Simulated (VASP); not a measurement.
# BeSe5 (P4/mmm) in VASP: a series of runs

The runs below take BeSe5 through single point, relaxation of cell and atoms, with PBE.

Everything below comes from runs of VASP 6.6.1. Logs are shortened: lines on timing, memory, paths and dates and some standing lists are left out, and cuts for length are marked.

## (1) The cell of the first run

It takes space group P4/mmm (No. 123, tetragonal). The conventional cell has a = 3.238 Å, b = 3.238 Å, c = 11.330 Å, α = 90.00°, β = 90.00°, γ = 90.00°. Within 3.4 Å of Be (site symmetry 4/mmm) lie 8 Se at 2.61 Å and 4 Be at 3.24 Å. Within 3.9 Å of Se (site symmetry 4mm) lie 13 Se at 2.90 to 3.55 Å and 1 Be at 3.89 Å. Within 3.3 Å of Se (site symmetry 4mm) lie 5 Se at 2.49 to 3.24 Å and 4 Be at 2.61 Å. Se (site symmetry 4/mmm) has 12 Se at 2.90 to 3.24 Å within 3.8 Å.

The cell was built from a structure type or drawn by symmetry, and may not be a known phase.

## (2) Single point, PBE

Contents of INCAR:

```
  ALGO = Normal
  EDIFF = 1E-6
  ENCUT = 520
  GGA = PE
  ISIF = 2
  ISMEAR = 0
  LASPH = True
  LCHARG = True
  LELF = True
  LREAL = False
  LVHAR = True
  LWAVE = False
  NBANDS = 25
  NELM = 100
  PREC = Accurate
  SIGMA = 0.1
```

Contents of KPOINTS:

```
k-points
0
Gamma
  12 12 4
```

Contents of POSCAR:

```
BeSe5
1.0
    3.2377070477      0.0000000000      0.0000000000
    0.0000000000      3.2377070477      0.0000000000
    0.0000000000      0.0000000000     11.3302272100
Be Se
1 5
Direct
    0.5000000000      0.5000000000      0.0000000000
    0.5000000000      0.5000000000      0.3435115592
    0.5000000000      0.5000000000      0.6564884408
    0.0000000000      0.0000000000      0.1100688145
    0.0000000000      0.0000000000      0.8899311855
    0.0000000000      0.0000000000      0.5000000000
```

Potentials or basis: VASP PAW PBE potentials, release 64 (Be, Se).

On the command line:

```bash
cat potpaw_PBE.64/Be/POTCAR potpaw_PBE.64/Se/POTCAR > POTCAR
mpirun -np 1 vasp_std > vasp.out
```

OUTCAR:

```text
EDIFF = 1E-6
   ENCUT = 520
   GGA = PE
   ISIF = 2
   ISMEAR = 0
   LASPH = True
   LREAL = False
   NELM = 100
   PREC = Accurate

 ion  position               nearest neighbor table
   1  0.500  0.500  0.000-
   2  0.500  0.500  0.344-
   3  0.500  0.500  0.656-
   4  0.000  0.000  0.110-   5 2.49
   5  0.000  0.000  0.890-   4 2.49
   6  0.000  0.000  0.500-

  LATTYP: Found a simple tetragonal cell.
 ALAT       =     3.2377070477
 C/A-ratio  =     3.4994602795

  Lattice vectors:

 A1 = (   3.2377070477,   0.0000000000,   0.0000000000)
 A2 = (   0.0000000000,   3.2377070477,   0.0000000000)
 A3 = (   0.0000000000,   0.0000000000,  11.3302272100)

Analysis of symmetry for initial positions (statically):
=====================================================================
 Subroutine PRICEL returns:
 Original cell was already a primitive cell.

 Routine SETGRP: Setting up the symmetry group for a
 simple tetragonal supercell.

 Subroutine GETGRP returns: Found 16 space group operations
 (whereof 16 operations were pure point group operations)
 out of a pool of 16 trial point group operations.

The static configuration has the point symmetry D_4h.

Analysis of symmetry for dynamics (positions and initial velocities):
=====================================================================
 Subroutine PRICEL returns:
 Original cell was already a primitive cell.

 Routine SETGRP: Setting up the symmetry group for a
 simple tetragonal supercell.

 Subroutine GETGRP returns: Found 16 space group operations
 (whereof 16 operations were pure point group operations)
 out of a pool of 16 trial point group operations.

The dynamic configuration has the point symmetry D_4h.

 Subroutine INISYM returns: Found 16 space group operations
 (whereof 16 operations are pure point group operations),
 and found     1 'primitive' translations

----------------------------------------------------------------------------------------

                                     Primitive cell

  volume of cell :     118.7719

  direct lattice vectors                    reciprocal lattice vectors
     3.237707048  0.000000000  0.000000000     0.308860556  0.000000000  0.000000000
     0.000000000  3.237707048  0.000000000     0.000000000  0.308860556  0.000000000
     0.000000000  0.000000000 11.330227210     0.000000000  0.000000000  0.088259483

  length of vectors
     3.237707048  3.237707048 11.330227210     0.308860556  0.308860556  0.088259483

  position of ions in fractional coordinates (direct lattice)
     0.500000000  0.500000000  0.000000000
     0.500000000  0.500000000  0.343511559
     0.500000000  0.500000000  0.656488441
     0.000000000  0.000000000  0.110068815
     0.000000000  0.000000000  0.889931186
     0.000000000  0.000000000  0.500000000

  ion indices of the primitive-cell ions
   primitive index   ion index
                 1           1
                 2           2
                 3           3
                 4           4
                 5           5
                 6           6

----------------------------------------------------------------------------------------

 KPOINTS: k-points

Automatic generation of k-mesh.
 Grid dimensions read from file:
 generate k-points for:   12   12    4

 Generating k-lattice:

  Cartesian coordinates                     Fractional coordinates (reciprocal lattice)
     0.025738380  0.000000000  0.000000000     0.083333333  0.000000000  0.000000000
     0.000000000  0.025738380  0.000000000     0.000000000  0.083333333  0.000000000
     0.000000000  0.000000000  0.022064871     0.000000000  0.000000000  0.250000000

  Length of vectors
     0.025738380  0.025738380  0.022064871

  Shift w.r.t. Gamma in fractional coordinates (k-lattice)
     0.000000000  0.000000000  0.000000000

 Subroutine IBZKPT returns following result:
 ===========================================

 Found     84 irreducible k-points:

 Following reciprocal coordinates:
            Coordinates               Weight
  0.000000  0.000000  0.000000      1.000000
  0.083333  0.000000  0.000000      4.000000
  0.166667  0.000000  0.000000      4.000000
  0.250000  0.000000  0.000000      4.000000
  0.333333  0.000000  0.000000      4.000000
  0.416667  0.000000  0.000000      4.000000
[... 16 lines left out ...]
  0.333333  0.333333  0.000000      4.000000
  0.416667  0.333333  0.000000      8.000000
 [... further k-points ...]
   k-points           NKPTS =     84   k-points in BZ     NKDIM =     84   number of bands    NBANDS=     25
   number of dos      NEDOS =    301   number of ions     NIONS =      6
   total plane-waves  NPLWV =  48384
   dimension x,y,z NGX =    24 NGY =   24 NGZ =   84
   dimension x,y,z NGXF=    48 NGYF=   48 NGZF=  168
   ions per type =               1   5
   NGX,Y,Z   is equivalent  to a cutoff of  12.32, 12.32, 12.33 a.u.
   NGXF,Y,Z  is equivalent  to a cutoff of  24.65, 24.65, 24.65 a.u.
 SYSTEM =  unknown system
   PREC   = accura    normal or accurate (medium, high low for compatibility)
   ISTART =      0    job   : 0-new  1-cont  2-samecut
   ICHARG =      2    charge: 1-file 2-atom 10-const
   ISPIN  =      1    spin polarized calculation?
   LNONCOLLINEAR =      F non collinear calculations
   LSORBIT =      F    spin-orbit coupling
   LASPH  =      T    aspherical Exc in radial PAW
   ENCUT  =  520.0 eV  38.22 Ry    6.18 a.u.   6.02  6.02 21.07*2*pi/ulx,y,z
   NELM   =    100;   NELMIN=  2; NELMDL= -5     # of ELM steps
   EDIFF  = 0.1E-05   stopping-criterion for ELM
   LREAL  =      F    real-space projection
   EDIFFG = 0.1E-04   stopping-criterion for IOM
   NSW    =      0    number of steps for IOM
   IBRION =     -1    ionic relax: 0-MD 1-quasi-New 2-CG
   NFREE  =      0    steps in history (QN), initial steepest desc. (CG)
   ISIF   =      2    stress and relaxation
   ISYM   =      2    0-nonsym 1-usesym 2-fastsym
   POTIM  = 0.5000    time-step for ionic-motion
   TEBEG  =    0.0;   TEEND  =   0.0 temperature during run
   PSTRESS=    0.0 pullay stress
   NELECT =      32.0000    total number of electrons
   NUPDOWN=      -1.0000    fix difference up-down
   EMIN   =  10.00;   EMAX   =-10.00  energy-range for DOS
   EFERMI =   0.00;   METHOD = LEGACY
   ISMEAR =     0;   SIGMA  =   0.10  broadening in eV -4-tet -1-fermi 0-gaus
   EFERMI_NEDOS =   21; number of points for ismear=-14 and -15
   IALGO  =     38    algorithm
   IMIX   =      4    mixing-type and parameters
     AMIX     =   0.40;   BMIX     =  1.00
     AMIX_MAG =   1.60;   BMIX_MAG =  1.00
  volume/ion in A,a.u.               =      19.80       133.59
  Fermi-wavevector in a.u.,A,eV,Ry     =   1.057354  1.998109 15.211268  1.117997
  Thomas-Fermi vector in A             =   2.192623
   LORBIT       =      0    0 simple, 1 ext, 2 COOP (PROOUT), +10 PAW based schemes
   GGA     = PE    functional components
   LHFCALC =     F    Hartree Fock is set to
   AEXX    =    0.0000 exact exchange contribution
   IVDW    =     0    specifies the selected vdW correction
   LEPSILON=     F    determine dielectric tensor
   LRPA    =     F    only Hartree local field effects (RPA)
 non-spin polarized calculation
 Gauss-broadening in eV      SIGMA  =   0.10
  energy-cutoff  :      520.00
  volume of cell :      118.77
 maximum number of plane-waves:      3232
   NGX = 13   NGY = 13   NGZ = 43

 number of electron      31.9999999 magnetization

 Free energy of the ion-electron system (eV)
  ---------------------------------------------------
  ext. energy  EPLUGINS =         0.00000000
  ---------------------------------------------------
  free energy    TOTEN  =       -18.50650416 eV

  energy without entropy =      -18.49243910  energy(sigma->0) =      -18.49947163

 E-fermi :   5.0597     XC(G=0): -10.1439

 val. band max:        5.0492524373   @ k =   0.3333   0.0000   0.5000
 cond. band min:       5.0725828479   @ k =   0.5000   0.4167   0.2500
 fundamental gap:      0.0233304105
 Fermi energy:         5.0597202882

 k-point     1 :       0.0000    0.0000    0.0000
  band No.  band energies     occupation
      1     -11.1357      2.00000
      2     -10.8314      2.00000
      3      -9.0254      2.00000
      4      -8.0429      2.00000
      5      -6.3392      2.00000
      6      -0.8724      2.00000
[... 17 lines left out ...]
     24      10.3498      0.00000
     25      10.7585      0.00000

 k-point     2 :       0.0833    0.0000    0.0000
  band No.  band energies     occupation
      1     -11.0675      2.00000
      2     -10.7603      2.00000
      3      -8.9578      2.00000
      4      -7.9897      2.00000
      5      -6.3477      2.00000
      6      -0.8633      2.00000
[... 17 lines left out ...]
     24      10.6874      0.00000
     25      11.0396      0.00000

 k-point     3 :       0.1667    0.0000    0.0000
  band No.  band energies     occupation
      1     -10.8745      2.00000
      2     -10.5454      2.00000
      3      -8.7609      2.00000
      4      -7.8401      2.00000
      5      -6.4020      2.00000
      6      -0.8687      2.00000
[... 17 lines left out ...]
     24      11.2447      0.00000
     25      11.6455      0.00000

 k-point     4 :       0.2500    0.0000    0.0000
  band No.  band energies     occupation
      1     -10.5935      2.00000
      2     -10.1829      2.00000
      3      -8.4539      2.00000
      4      -7.6273      2.00000
      5      -6.5810      2.00000
      6      -0.9457      2.00000
[... 17 lines left out ...]
     24      10.9055      0.00000
     25      11.4698      0.00000
[... 477 lines left out ...]
 k-point    22 :       0.5000    0.2500    0.0000
  band No.  band energies     occupation
      1      -9.4665      2.00000
      2      -8.0337      2.00000
      3      -7.5344      2.00000
      4      -7.0471      2.00000
      5      -6.8948      2.00000
      6      -2.1190      2.00000
[... 17 lines left out ...]
     24      10.2676      0.00000
     25      12.8652      0.00000

 k-point    23 :       0.3333    0.3333    0.0000
  band No.  band energies     occupation
      1      -9.5170      2.00000
      2      -8.5711      2.00000
      3      -7.2403      2.00000
      4      -6.8051      2.00000
      5      -6.7952      2.00000
      6      -0.8899      2.00000
[... 17 lines left out ...]
     24       9.7773      0.00000
     25      12.3115      0.00000

 k-point    24 :       0.4167    0.3333    0.0000
  band No.  band energies     occupation
      1      -9.2784      2.00000
      2      -8.0628      2.00000
      3      -6.9851      2.00000
      4      -6.9397      2.00000
      5      -6.6657      2.00000
      6      -1.5203      2.00000
[... 17 lines left out ...]
     24       9.7084      0.00000
     25      12.0256      0.00000

 [... further k-points ...]

------------------------ aborting loop because EDIFF is reached ----------------------------------------

  FORCE on cell =-STRESS in cart. coord.  units (eV):
  Direction    XX          YY          ZZ          XY          YZ          ZX
  --------------------------------------------------------------------------------------
  -------------------------------------------------------------------------------------
  Total        0.0175597      0.0175597      0.0552066      0.0000000      0.0000000      0.0000000
  in kB        0.2368722      0.2368722      0.7447110      0.0000000      0.0000000      0.0000000
  external PRESSURE =       0.4061518 kB  Pullay stress =       0.0000000 kB

 VOLUME and BASIS-vectors are now :
 -----------------------------------------------------------------------------
  energy-cutoff  :      520.00
  volume of cell :      118.77
      direct lattice vectors                 reciprocal lattice vectors
     3.237707048  0.000000000  0.000000000     0.308860556  0.000000000  0.000000000
     0.000000000  3.237707048  0.000000000     0.000000000  0.308860556  0.000000000
     0.000000000  0.000000000 11.330227210     0.000000000  0.000000000  0.088259483

 POSITION                                       TOTAL-FORCE (eV/Angst)
 -----------------------------------------------------------------------------------
      1.61885      1.61885      0.00000        -0.000000      0.000000     -0.000000
      1.61885      1.61885      3.89206        -0.000000      0.000000     -0.000685
      1.61885      1.61885      7.43816         0.000000     -0.000000      0.000685
      0.00000      0.00000      1.24710        -0.000000      0.000000      0.018334
      0.00000      0.00000     10.08312        -0.000000      0.000000     -0.018334
      0.00000      0.00000      5.66511        -0.000000      0.000000     -0.000000
 -----------------------------------------------------------------------------------
    total drift:                                0.000000      0.000000     -0.000000

  FREE ENERGIE OF THE ION-ELECTRON SYSTEM (eV)
  ---------------------------------------------------
  free  energy   TOTEN  =       -18.5065041614 eV

  energy  without entropy=      -18.4924391032  energy(sigma->0) =      -18.49947163
```

It took 88 s on 1 thread of Intel Xeon Platinum 8559C (Emerald Rapids), shared host; peak memory 0.34 GiB.

What came out:

| Item | Value |
| --- | --- |
| Free energy | -18.5065 eV |
| Pressure | 0.0 GPa |
| Largest force | 0.018 eV/Å |
| Band gap on the k mesh | zero (bands 16 and 17 overlap by 2.59 eV) |

Forces on the atoms (eV/Å):
```
Be   0.000  0.000  0.000
Se   0.000  0.000 -0.001
Se   0.000  0.000  0.001
Se   0.000  0.000  0.018
Se   0.000  0.000 -0.018
Se   0.000  0.000  0.000
```

[end of part 1 of 2]

The «fundamental gap» in VASP's log is the distance between the sampled levels on either side of the Fermi energy, which even a metal has on a finite mesh.
